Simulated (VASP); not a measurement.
## A VASP study of BaZnAsF (PBEsol): structure first, properties next

Wanted: the relaxed cell of BaZnAsF and its properties. The steps: full relaxation (PBEsol), second relaxation, single point with fields (PBEsol), band structure (PBEsol), total and projected DOS (PBEsol), optical spectrum (PBEsol), bands along the symmetry lines (PBEsol + SOC), bands along the symmetry lines (HSE06), band structure (TB-mBJ), a single point (PBEsol), changed input and relaxing the atoms (PBEsol), changed input. The start is a computed cell from the Materials Project.

Method: PBEsol; plane waves and PAW (Ba_sv, Zn, As, F), in the first sound run; inputs show where later runs differ, in VASP 6.6.1.

### 1. Starting point

Before any relaxation, the start is as follows. The structure is tetragonal, space group P4/nmm (No. 129). Conventional cell: a = 4.299 Å, b = 4.299 Å, c = 9.622 Å, α = 90.00°, β = 90.00°, γ = 90.00°. Nearest to Ba lie 4 F at 2.67 Å and 4 As at 3.49 Å. Zn has 4 As at 2.63 Å nearest. Nearest to As lie 4 Zn at 2.63 Å and 4 Ba at 3.49 Å. Nearest to F lie 4 Ba at 2.67 Å. Farther neighbours and most contacts between anions are not listed.

As a file:

```cif
data_structure
_symmetry_space_group_name_H-M 'P4/nmm:1'
_symmetry_Int_Tables_number 129
_cell_length_a 4.2992
_cell_length_b 4.2992
_cell_length_c 9.6217
_cell_angle_alpha 90.000
_cell_angle_beta 90.000
_cell_angle_gamma 90.000
_cell_volume 177.84
loop_
_atom_site_label
_atom_site_type_symbol
_atom_site_symmetry_multiplicity
_atom_site_Wyckoff_symbol
_atom_site_fract_x
_atom_site_fract_y
_atom_site_fract_z
_atom_site_occupancy
Ba1 Ba 2 c 0.00000 0.50000 0.83549 1
Zn1 Zn 2 b 0.50000 0.50000 0.50000 1
As1 As 2 c 0.00000 0.50000 0.34339 1
F1 F 2 a 0.50000 0.50000 0.00000 1
```

### 2. Full relaxation (PBEsol)

Properties are meant for the cell that this level of theory prefers, so cell and atoms are relaxed first (ISIF = 3) until forces and stress are small; EDIFFG sets the threshold. PBEsol restores the gradient expansion of exchange and is tuned for the cells of solids.

INCAR

```
SYSTEM = BaZnAsF
PREC = Accurate
ENCUT = 520
EDIFF = 1E-06
NELM = 100
ISMEAR = 0
SIGMA = 0.05
LREAL = .FALSE.
ALGO = Normal
GGA = PS
NBANDS = 42
LORBIT = 11
LWAVE = .FALSE.
LCHARG = .FALSE.
KPAR = 4
IBRION = 2
NSW = 60
ISIF = 3
EDIFFG = -0.01
```

POSCAR

```
BaZnAsF
1.0
    4.2992330000      0.0000000000      0.0000000000
    0.0000000000      4.2992330000      0.0000000000
    0.0000000000      0.0000000000      9.6216940000
Ba Zn As F
2 2 2 2
Direct
    0.0000000000      0.5000000000      0.8354870000
    0.5000000000      0.0000000000      0.1645130000
    0.5000000000      0.5000000000      0.5000000000
    0.0000000000      0.0000000000      0.5000000000
    0.0000000000      0.5000000000      0.3433890000
    0.5000000000      0.0000000000      0.6566110000
    0.5000000000      0.5000000000      0.0000000000
    0.0000000000      0.0000000000      0.0000000000
```

KPOINTS

```
Automatic mesh
0
Gamma
5 5 3
0 0 0
```

The projector-augmented-wave data sets are Ba_sv, Zn, As and F (PBE family, release 64).

Launch:

```
mpirun -np 4 vasp_std
```

What it wrote:

```text
[banner, memory and clock lines left out]
running    4 mpi-ranks, on    1 nodes
 distrk:  each k-point on    1 cores,    4 groups
 distr:  one band on    1 cores,    1 groups

 POSCAR found type information on POSCAR BaZnAsF
 POSCAR found :  4 types and       8 ions
|                                                                             |
|               ----> ADVICE to this user running VASP <----                  |
|                                                                             |
|     You enforced a specific xc type in the INCAR file but a different       |
|     [... a line on the potential file left out ...]
|     I HOPE YOU KNOW WHAT YOU ARE DOING!                                     |
|                                                                             |

 LDA part: xc-table for (Slater+PW92), standard interpolation
 POSCAR, INCAR and KPOINTS ok, starting setup
 FFT: planning ... GRIDC
 FFT: planning ... GRID_SOFT
 FFT: planning ... GRID
 WAVECAR not read
 entering main loop
       N       E                     dE             d eps       ncg     rms          rms(c)
DAV:   1     0.629484077943E+03    0.62948E+03   -0.30216E+04  1008   0.168E+03
DAV:   2     0.439456277970E+02   -0.58554E+03   -0.55922E+03  1090   0.400E+02
DAV:   3    -0.352618881172E+02   -0.79208E+02   -0.78174E+02  1176   0.156E+02
DAV:   4    -0.392328691919E+02   -0.39710E+01   -0.39594E+01  1352   0.311E+01
DAV:   5    -0.393621802111E+02   -0.12931E+00   -0.12927E+00  1464   0.526E+00    0.102E+01
DAV:   6    -0.365392258854E+02    0.28230E+01   -0.11897E+01  1282   0.377E+01    0.650E+00
DAV:   7    -0.365222366820E+02    0.16989E-01   -0.20432E+00  1232   0.791E+00    0.340E+00
DAV:   8    -0.364814910706E+02    0.40746E-01   -0.14832E-01  1244   0.264E+00    0.862E-01
DAV:   9    -0.364785985732E+02    0.28925E-02   -0.39648E-02  1448   0.168E+00    0.172E-01
DAV:  10    -0.364796367392E+02   -0.10382E-02   -0.69519E-03  1190   0.460E-01    0.680E-02
DAV:  11    -0.364798708153E+02   -0.23408E-03   -0.44401E-04  1310   0.104E-01    0.266E-02
DAV:  12    -0.364799060980E+02   -0.35283E-04   -0.90412E-05  1350   0.412E-02    0.855E-03
DAV:  13    -0.364799074756E+02   -0.13777E-05   -0.15948E-05  1262   0.208E-02    0.385E-03
DAV:  14    -0.364799073844E+02    0.91216E-07   -0.89599E-07   830   0.589E-03
   1 F= -.36479907E+02 E0= -.36479867E+02  d E =-.364799E+02
 curvature:   0.00 expect dE= 0.000E+00 dE for cont linesearch  0.000E+00
 trial: gam= 0.00000 g(F)=  0.865E-02 g(S)=  0.232E+00 ort = 0.000E+00 (trialstep = 0.100E+01)
 search vector abs. value=  0.240E+00
 bond charge predicted
       N       E                     dE             d eps       ncg     rms          rms(c)
DAV:   1    -0.394515252788E+02   -0.29716E+01   -0.49822E+01  1124   0.592E+01    0.128E+01
DAV:   2    -0.368932196518E+02    0.25583E+01   -0.13918E+01  1184   0.565E+01    0.368E+00
DAV:   3    -0.366541308990E+02    0.23909E+00   -0.10720E+00  1270   0.970E+00    0.181E+00
DAV:   4    -0.365788569009E+02    0.75274E-01   -0.24567E-01  1378   0.266E+00    0.707E-01
DAV:   5    -0.365750444872E+02    0.38124E-02   -0.25195E-02  1314   0.845E-01    0.358E-01
DAV:   6    -0.365747335282E+02    0.31096E-03   -0.71976E-03  1562   0.641E-01    0.974E-02
DAV:   7    -0.365746973114E+02    0.36217E-04   -0.24222E-03  1206   0.342E-01    0.444E-02
DAV:   8    -0.365746923661E+02    0.49453E-05   -0.24325E-04  1182   0.769E-02    0.156E-02
DAV:   9    -0.365746935356E+02   -0.11696E-05   -0.18948E-05  1446   0.414E-02    0.758E-03
DAV:  10    -0.365746926302E+02    0.90546E-06   -0.40911E-06  1044   0.158E-02
   2 F= -.36574693E+02 E0= -.36574667E+02  d E =-.947852E-01
[...]
3 F= -.36580648E+02 E0= -.36580622E+02  d E =-.100741E+00
[...]
4 F= -.36582692E+02 E0= -.36582670E+02  d E =-.204351E-02
[...]
5 F= -.36583363E+02 E0= -.36583350E+02  d E =-.271522E-02
 curvature:  -0.82 expect dE=-0.273E-03 dE for cont linesearch -0.237E-03
 ZBRENT: interpolating
 opt :   2.2840  next Energy=   -36.583694 (dE=-0.305E-02)
 bond charge predicted
       N       E                     dE             d eps       ncg     rms          rms(c)
DAV:   1    -0.365848389475E+02   -0.14759E-02   -0.10322E-01  1032   0.180E+00    0.281E-01
DAV:   2    -0.365838971779E+02    0.94177E-03   -0.84335E-03  1196   0.895E-01    0.916E-02
DAV:   3    -0.365837662825E+02    0.13090E-03   -0.35928E-04  1244   0.130E-01    0.476E-02
DAV:   4    -0.365837156764E+02    0.50606E-04   -0.13040E-04  1386   0.654E-02    0.127E-02
DAV:   5    -0.365837146680E+02    0.10085E-05   -0.11742E-05  1336   0.196E-02    0.725E-03
DAV:   6    -0.365837132887E+02    0.13793E-05   -0.24984E-06   836   0.104E-02    0.160E-03
DAV:   7    -0.365837131341E+02    0.15462E-06   -0.77275E-07   578   0.706E-03
   6 F= -.36583713E+02 E0= -.36583697E+02  d E =-.306509E-02
 curvature:  -1.15 expect dE=-0.126E-04 dE for cont linesearch -0.382E-06
 trial: gam= 0.01264 g(F)=  0.126E-05 g(S)=  0.976E-05 ort =-0.302E-04 (trialstep = 0.123E+01)
 search vector abs. value=  0.107E-04
 reached required accuracy - stopping structural energy minimisation
```

The job ended after 52 s (4 MPI ranks of AMD EPYC 9R45, shared host; peak memory 1.2 GiB).

Lines that name or quote the potential files are left out of all logs, and their timing lines are given in words.

From OUTCAR (step 2):

```text
ion  position               nearest neighbor table
   1  0.000  0.500  0.835-   7 2.67   8 2.67   8 2.67   7 2.67   6 3.49   6 3.49   6 3.49   6 3.49
                             3 3.88   4 3.88   4 3.88   3 3.88   2 4.39   2 4.39   2 4.39   2 4.39
   2  0.500  0.000  0.165-   7 2.67   8 2.67   7 2.67   8 2.67   5 3.49   5 3.49   5 3.49   5 3.49
                             4 3.88   3 3.88   4 3.88   3 3.88   1 4.39   1 4.39   1 4.39   1 4.39
   3  0.500  0.500  0.500-   5 2.63   6 2.63   6 2.63   5 2.63   4 3.04   4 3.04   4 3.04   4 3.04
                             1 3.88   2 3.88   2 3.88   1 3.88
   4  0.000  0.000  0.500-   5 2.63   6 2.63   5 2.63   6 2.63   3 3.04   3 3.04   3 3.04   3 3.04
                             2 3.88   1 3.88   2 3.88   1 3.88
   5  0.000  0.500  0.343-   3 2.63   4 2.63   4 2.63   3 2.63   2 3.49   2 3.49   2 3.49   2 3.49

  LATTYP: Found a simple tetragonal cell.
 ALAT       =     4.2992330000
 C/A-ratio  =     2.2380024530

 Subroutine GETGRP returns: Found 16 space group operations
 (whereof  8 operations were pure point group operations)

The static configuration has the point symmetry D_2d.
 The point group associated with its full space group is D_4h.

 Found     12 irreducible k-points:

   k-points           NKPTS =     12   k-points in BZ     NKDIM =     12   number of bands    NBANDS=     42

   dimension x,y,z NGX =    32 NGY =   32 NGZ =   72
   dimension x,y,z NGXF=    64 NGYF=   64 NGZF=  144

   ENCUT  =  520.0 eV  38.22 Ry    6.18 a.u.   7.99  7.99 17.89*2*pi/ulx,y,z

   NELECT =      68.0000    total number of electrons

 k-points in reciprocal lattice and weights: Automatic mesh
   0.00000000  0.00000000  0.00000000       0.013
   0.20000000  0.00000000  0.00000000       0.053
   0.40000000  0.00000000  0.00000000       0.053
   0.20000000  0.20000000  0.00000000       0.053
   0.40000000  0.20000000  0.00000000       0.107
   0.40000000  0.40000000  0.00000000       0.053
   0.00000000  0.00000000  0.33333333       0.027
   0.20000000  0.00000000  0.33333333       0.107
   0.40000000  0.00000000  0.33333333       0.107
   0.20000000  0.20000000  0.33333333       0.107
   0.40000000  0.20000000  0.33333333       0.213
   0.40000000  0.40000000  0.33333333       0.107

 average (electrostatic) potential at core
       1 -36.2085       2 -36.2085       3 -36.1187       4 -36.1187       5 -50.4572
       6 -50.4572       7 -76.7683       8 -76.7683

 E-fermi :   3.1865

 k-point     1 :       0.0000    0.0000    0.0000
  band No.  band energies     occupation
    ...
     30       0.9007      2.00000
     31       0.9007      2.00000
     32       2.3938      2.00000
     33       3.0795      1.99752
     34       3.0795      1.99752
     35       3.2768      0.01063
     36       4.4935      0.00000
     37       4.9678      0.00000
     38       5.3117      0.00000
     39       6.3937      0.00000
    ...

 k-point     2 :       0.2000    0.0000    0.0000
  band No.  band energies     occupation
    ...
     30      -0.4863      2.00000
     31       1.1609      2.00000
     32       1.9077      2.00000
     33       2.4301      2.00000
     34       2.9308      2.00000
     35       4.1524      0.00000
     36       5.3952      0.00000
     37       5.6666      0.00000
     38       5.9996      0.00000
     39       6.7516      0.00000
    ...

 k-point     3 :       0.4000    0.0000    0.0000
  band No.  band energies     occupation
    ...
     30      -1.3584      2.00000
     31       1.6227      2.00000
     32       1.7889      2.00000
     33       2.2138      2.00000
     34       2.4681      2.00000
     35       4.7217      0.00000
     36       5.1166      0.00000
     37       5.3598      0.00000
     38       6.3918      0.00000
     39       6.6780      0.00000
    ...

  Total        0.0243403      0.0243403     -0.0208303      0.0000000      0.0000000      0.0000000
  in kB        0.2321695      0.2321695     -0.1986898      0.0000000      0.0000000      0.0000000
  external PRESSURE =       0.0885497 kB  Pullay stress =       0.0000000 kB

  energy-cutoff  :      520.00
  volume of cell :      167.97
      direct lattice vectors                 reciprocal lattice vectors
     4.211651169  0.000000000 -0.000000000     0.237436568  0.000000000 -0.000000000
     0.000000000  4.211651169  0.000000000     0.000000000  0.237436568  0.000000000
     0.000000000  0.000000000  9.469478069     0.000000000  0.000000000  0.105602441

 POSITION                                       TOTAL-FORCE (eV/Angst)
 -----------------------------------------------------------------------------------
      0.00000      2.10583      7.90324         0.000000      0.000000      0.000403
      2.10583      0.00000      1.56623        -0.000000     -0.000000     -0.000403
      2.10583      2.10583      4.73474        -0.000000     -0.000000      0.000000
      0.00000      0.00000      4.73474        -0.000000      0.000000      0.000000
      0.00000      2.10583      3.25231        -0.000000      0.000000     -0.003585
      2.10583      0.00000      6.21717         0.000000     -0.000000      0.003585
      2.10583      2.10583     -0.00000        -0.000000      0.000000      0.000000
      0.00000      0.00000     -0.00000        -0.000000     -0.000000      0.000000
 -----------------------------------------------------------------------------------
    total drift:                                0.000000      0.000000      0.000000

  FREE ENERGIE OF THE ION-ELECTRON SYSTEM (eV)
  ---------------------------------------------------
  free  energy   TOTEN  =       -36.5837131341 eV

  energy  without entropy=      -36.5836817382  energy(sigma->0) =      -36.58369744

 reached required accuracy - stopping structural energy minimisation

 total charge
# of ion       s       p       d       tot
------------------------------------------
    1        2.002   5.610   0.288   7.899
    2        2.002   5.610   0.288   7.899
    3        0.537   0.449   9.760  10.746
    4        0.537   0.449   9.760  10.746
    5        1.215   1.578   0.020   2.813
    6        1.215   1.578   0.020   2.813
    7        1.732   4.350   0.000   6.083
    8        1.732   4.350   0.000   6.083
--------------------------------------------------
tot         10.973  23.975  20.135  55.082

[... 3 further parts left out ...]
```

The gap is read on the k-mesh alone, so it is an upper bound where the band edges lie off the mesh. Harder data sets than Ba_sv exist (the GW ones), and pressures, volumes and forces can shift noticeably with them. The PAW data sets were made with PBE, which is usual practice but a small mismatch for other functionals. The run keeps the 16 symmetry operations of its start, so it cannot find a distortion of lower symmetry.

Relaxation path:

```
step  energy less that of the first step (eV)  largest force (eV/Å)  pressure (GPa)  volume (Å³)
   1                                   0.0000                0.2447           -3.22       177.84
   2                                  -0.0948                0.2199            0.82       166.59
   3                                  -0.1007                0.1376           -0.06       168.67
   4                                  -0.1028                0.0793           -0.04       168.38
   5                                  -0.1035                0.0468            0.00       167.74
   6                                  -0.1038                0.0036            0.01       167.97
```

```
conventional cell, symmetrised  before  after  change
                         a (Å)   4.299  4.212  -2.0 %
                         b (Å)   4.299  4.212  -2.0 %
                         c (Å)   9.622  9.469  -1.6 %
              volume (Å³/atom)   22.23  21.00  -5.6 %
```

The relaxed structure:

```
Ba Zn As F
1.0
     4.21165    0.00000    0.00000
     0.00000    4.21165    0.00000
     0.00000    0.00000    9.46948
Ba Zn As F
2 2 2 2
Direct
  0.00000 0.50000 0.83460
  0.50000 0.00000 0.16540
  0.50000 0.50000 0.50000
  0.00000 0.00000 0.50000
  0.00000 0.50000 0.34345
  0.50000 0.00000 0.65655
  0.50000 0.50000 0.00000
  0.00000 0.00000 0.00000
```

A gap read on the k-mesh alone can miss the band edges.

Numbers from this step:

| Quantity | Value |
| --- | --- |
| electrons | 68 |
| bands | 42 |
| irreducible k-points | 12 |
| symmetry operations | 16 |
| free energy (TOTEN) | -36.58 eV |
| Fermi energy | 3.187 eV |
| pressure | 0.008855 GPa |
| metallic | no |
| valence top at k | 0, 0, 0 |
| conduction bottom at k | 0, 0, 0 |
| least direct gap at k | 0, 0, 0 |
| SCF cycles over all ionic steps | 53 |
| gap on the k-mesh | 0.1973 eV |
| least direct gap on the k-mesh | 0.1973 eV |

It ends with a largest force of 0.004 eV/Å and a pressure of 0.01 GPa.

(Continued in part 2 of 6.)

[Lines on the potential files, build, host, timing and source positions are cut from VASP's logs without a mark.]

[Logs are printed without paths, hosts, clocks, repeated set-up lines and the standing remarks that a program may print on its own settings, such as how far it seeks lower states.]

[Hosts, paths, dates, database ids (printed as entryN), source tags and the programs' standing remarks are cut or masked in the printed files.]

[In band tables of VASP the shares of atoms and orbitals are scaled to a sum of 1 inside the atoms' spheres.]
